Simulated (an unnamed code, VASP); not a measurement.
## Cross-check of WS2 between VASP and the unnamed code

Wanted: the spread between two codes on one cell, functional and k mesh. The cell is taken from a series of runs on this material, whose earlier steps may have relaxed, scaled, displaced or heated it; both programs get it as it stands.

Method: plane waves, with VASP 6.6.1 beside it; PBEsol, in the unnamed code.

### Step 1. Set-up

The cell holds 3 atoms: 1 W and 2 S. Cell: a = 3.240 Å, b = 3.170 Å, c = 30.000 Å, α = 90.0°, β = 90.0°, γ = 120.7°. Vacuum lies along c.

Coordinates:

```cif
data_structure
_symmetry_space_group_name_H-M 'P 1'
_symmetry_Int_Tables_number 1
_cell_length_a 3.2402
_cell_length_b 3.1697
_cell_length_c 30.0000
_cell_angle_alpha 90.000
_cell_angle_beta 90.000
_cell_angle_gamma 120.739
_cell_volume 264.83
loop_
_atom_site_label
_atom_site_type_symbol
_atom_site_fract_x
_atom_site_fract_y
_atom_site_fract_z
_atom_site_occupancy
W1 W 0.33211 0.66422 0.33333 1
S2 S 0.66728 0.33456 0.38499 1
S3 S 0.66728 0.33456 0.28168 1
```

### Step 2. The unnamed code: zone-centre phonons, PBEsol, pair 1

The unnamed code runs on its PAW soft_1 files.

Second derivatives magnify differences that forces hide, and they need a tight electronic threshold.

Contents of input.yaml:

```yaml
crystal:
  lattice:
    - [3.2402221064, 0.0, 0.0]
    - [-1.6201110532, 2.7243831631, 0.0]
    - [0.0, 0.0, 30.0]
  atoms:
    - { symbol: W, position: [0.3321088567, 0.6642177132, 0.3333333333] }
    - { symbol: S, position: [0.667278905, 0.3345578099, 0.3849914168] }
    - { symbol: S, position: [0.667278905, 0.3345578099, 0.2816752498] }
  periodic: [true, true, false]
kpoints:
  mp_grid: { grid: [12, 12, 1] }
hamiltonian:
  xc: pbesol
  pseudopotentials: { kind: paw, paw: { folder: soft_1 }, xc_functional: pbe }
scf:
  occupations: { method: fixed }
output:
  eigenvalues: true
phonons:
  method: dfpt
```

Started as:

```
$ dft run input.yaml --threads 4 --pin off --max-ram 16384MiB --backend cpu --events-out ev --progress --plain --runs-dir out
```

Numbers of over 12 decimals in the logs are rounded to 6 here.

What it wrote:

```text
zone centre: on kpoints.mp_grid the ground state, and the responses unless they are solved on pairs of k-points, stand on 43 of the mesh's 144 k-points, reduced under 2 symmetry operations, with k and −k counted as one. Each operation leaves every solved displacement unchanged or reverses it
Engine: dft, aarch64-unknown-linux-gnu
Pseudopotentials: kind: paw
Pseudopotential: W, paw, valence charge 14, recommended cutoff 420 eV (normal), soft_1/W.paw
Pseudopotential: S, paw, valence charge 6, recommended cutoff 420 eV (normal), soft_1/S.paw
Functional definition: PBEsol
  exchange = pbesol_x
  correlation = pbesol_c
Crystal: 3 atoms, lattice volume = 264.828 Å³
Basis set: ecut = 420 eV, 5213 PW (Γ), exchange–correlation on 48×48×432 points (8 copies of the dense FFT grid, shifted against one another)
Bands: 17, of which v1, the nominal top of the filled ones, is band 13 counted from 1 (12 counted from 0)
Symmetry: 4 space group operations
k-points: 43 of 144 (irreducible under 2 space group operations, time reversal used)
Non-local potential: W, projectors of the file, l = 0: 3, l = 1: 2, l = 2: 2, l = 3: 1
Non-local potential: S, projectors of the file, l = 0: 2, l = 1: 2, l = 2: 1
PAW form: soft (Blöchl's): semilocal exchange-correlation on the pseudo side does not see the compensation charge
PAW frozen core: W, regenerated for the run's functional, and the local potential with it (the file was generated under x = pbe(κ = 0.804, μ = 0.219515), c = pbe(β = 0.066725))
PAW frozen core: S, regenerated for the run's functional, and the local potential with it (the file was generated under x = pbe(κ = 0.804, μ = 0.219515), c = pbe(β = 0.066725))
PAW one-centre angular grid: W, 590 points (default); XC on 64 Gauss nodes
PAW one-centre angular grid: S, 110 points (default); XC on 64 Gauss nodes
Initial density: superposition of atomic densities (neutral atoms: chi_scale 0, normalization atom)
Initial wavefunctions: pseudopotential atomic-orbital guess
Functional: x = pbesol(κ = 0.804, μ = 0.123457), c = pbesol(β = 0.046)
SCF iter   1: F=—  HF=-12030.460408 eV  |F-HF|=—  |Δ(HF+E_count)|=         —  Δρ=2.05e-2  dr2=1.26e0  ethr=3.10e-3  ⟨swp⟩=7.9  Hψ=5319  notcnv=0  defer=66
preconditioner: auto → none  [insulator: Δε(μ)=1.505 eV  Ē_g=9.025 eV  n_scr=16 (ndim 8)  ℏωp=9.7 eV  f_vac=0.761  ε∞_Penn≈2.2]
SCF iter   2: F=—  HF=-12030.068676 eV  |F-HF|=—  |Δ(HF+E_count)|=   3.92e-1  Δρ=8.49e-3  dr2=1.42e-1  ethr=3.10e-3  ⟨swp⟩=4.1  Hψ=2202  notcnv=0  defer=82
SCF iter   3: F=—  HF=-12030.065523 eV  |F-HF|=—  |Δ(HF+E_count)|=   3.15e-3  Δρ=5.59e-3  dr2=1.79e-1  ethr=5.46e-4  ⟨swp⟩=4.2  Hψ=1711  notcnv=0  defer=85
SCF iter   4: F=—  HF=-12030.042444 eV  |F-HF|=—  |Δ(HF+E_count)|=   2.31e-2  Δρ=2.98e-3  dr2=4.12e-2  ethr=5.46e-4  ⟨swp⟩=4.0  Hψ=1525  notcnv=0  defer=84
SCF iter   5: F=—  HF=-12030.036216 eV  |F-HF|=—  |Δ(HF+E_count)|=   6.23e-3  Δρ=1.00e-3  dr2=4.95e-3  ethr=1.59e-4  ⟨swp⟩=2.8  Hψ=1178  notcnv=0  defer=85
SCF iter   6: F=—  HF=-12030.035607 eV  |F-HF|=—  |Δ(HF+E_count)|=   6.08e-4  Δρ=1.29e-4  dr2=2.44e-5  ethr=1.90e-5  ⟨swp⟩=4.0  Hψ=1575  notcnv=0  defer=86
SCF iter   7: F=—  HF=-12030.035637 eV  |F-HF|=—  |Δ(HF+E_count)|=   2.97e-5  Δρ=5.16e-5  dr2=8.04e-6  ethr=9.38e-8  ⟨swp⟩=4.1  Hψ=1933  notcnv=0  defer=86
SCF iter   8: F=—  HF=-12030.035638 eV  |F-HF|=—  |Δ(HF+E_count)|=   6.07e-7  Δρ=1.21e-5  dr2=7.94e-7  ethr=3.09e-8  ⟨swp⟩=3.4  Hψ=1468  notcnv=0  defer=85
SCF iter   9: F=—  HF=-12030.035633 eV  |F-HF|=—  |Δ(HF+E_count)|=   4.83e-6  Δρ=5.27e-6  dr2=4.24e-8  ethr=3.05e-9  ⟨swp⟩=3.5  Hψ=1524  notcnv=0  defer=83
SCF iter  10: F=—  HF=-12030.035633 eV  |F-HF|=—  |Δ(HF+E_count)|=   1.51e-8  Δρ=9.27e-7  dr2=2.67e-9  ethr=1.63e-10  ⟨swp⟩=3.3  Hψ=1679  notcnv=0  defer=82
SCF iter  11: F=—  HF=-12030.035633 eV  |F-HF|=—  |Δ(HF+E_count)|=  7.15e-10  Δρ=3.54e-7  dr2=2.62e-10  ethr=1.03e-11  ⟨swp⟩=3.9  Hψ=1949  notcnv=0  defer=82
SCF iter  12: F=-12030.035633 eV  HF=-12030.035633 eV  |F-HF|=5.46e-12  |Δ(HF+E_count)|=  4.91e-11  Δρ=4.40e-8  dr2=3.82e-12  ethr=1.00e-12  ⟨swp⟩=21.1  Hψ=8611  notcnv=0
SCF 1 converged in 12 iterations: F = -12030.035633 eV  dr2 = 3.82e-12
  greatest PAW one-centre occupation: 0.999 electrons in one spin orbital (limit 2), on the W atom at site 0 (counted from 0), in its partial waves of l = 0
DFPT response loops at Γ: preconditioner auto → none (the input reference at scf.mixing.eps_inf says where Resta's filter doesn't serve); β = 0.50; Broyden in place of MSR1
SCF converged after 12 iterations
Free energy (F): -12030.035633 eV
Harris-Foulkes:  -12030.035633 eV  (|F-HF|=5.46e-12)
Internal energy: -12030.035633 eV  (E = F + TS)
E sigma→0 (E₀):  -12030.035633 eV
Fermi energy:    -5.733096 eV
--- Per-component energies (eV) ---
  E_band       = -624.092488
  E_kinetic    = 633.310062
  E_local      = -43664.580758  (includes V_loc(G=0)·N_el)
  E_nonlocal   = 46.758635
  E_hartree    = 21470.149209
  E_xc         = -442.062412
  E_vxc        = -396.465232  (∫ρ·V_xc dr)
  E_paw        = -9635.598878  (= ΣΔE_a)
  E_vpaw       = -183.413606  (= ΣTr[D̂ρ^β])
  E_aug_tail   = 0.000155  (compensation charges beyond the density's cutoff)
  E_ewald      = 19561.642599
  E_core_change = 0.345757  (= ΣΔE_core)
  E_smearing   = -0.000000  (= −TS)
  E_closure    = -0.000000  (closes the sum)
  Σ components = -12030.035633   (vs F -12030.035633, Δ=0.00e0)
--- Band table (eV; the first three rows and the last of 43) ---
  k-point 0: bands = [... 9 lower, -7.8027, -7.5848, -7.3771, -5.7331, -2.9956, -2.8352, -2.8317, -2.5420]
  k-point 1: bands = [... 9 lower, -8.2354, -7.7776, -7.1282, -5.7896, -2.9729, -2.9464, -2.8228, -2.7641]
  k-point 2: bands = [... 9 lower, -8.4761, -8.2238, -7.0855, -6.0492, -3.2493, -3.1829, -3.0138, -2.2365]
  k-point 42: bands = [... 9 lower, -9.2468, -9.1981, -7.6537, -6.3209, -3.4022, -2.7487, -2.2770, -0.6310]
--- Phonons (Γ-DFPT): 6 representative perturbations + reference, on 43 of 144 k-points (Σ response iterations 26) ---
  k mesh reduced under 2 symmetry operations, with k and −k counted as one. Each operation leaves every solved displacement unchanged or reverses it
  ASR residual: 6.469e-5 → 0.000e0 eV/Å²; symmetrization residual: 7.241e-6 eV/Å²
  ASR residual per site (eV/Å²): 6.47e-5 4.06e-5 4.06e-5
  Γ frequencies (cm⁻¹): 0.00 0.00 0.00 288.99 293.31 345.53 352.60 414.22 430.57
  non-analytic LO–TO correction: not included (Born effective charges unavailable; polar crystals: no LO–TO splitting at Γ)
```

Run time: 38 s. Hardware: 4 threads of Arm Neoverse V2, shared host; peak memory 1 GiB.

(Continued in part 2 of 3.)

[Lines on the potential files, build, host, timing and source positions are cut from VASP's logs without a mark.]

[Logs are printed without paths, hosts, clocks, repeated set-up lines and the standing remarks that a program may print on its own settings, such as how far it seeks lower states.]

[Hosts, paths, dates, database ids (printed as entryN), source tags and the programs' standing remarks are cut or masked in the printed files.]

[VASP runs that did not converge can be left out without a line of their own.]
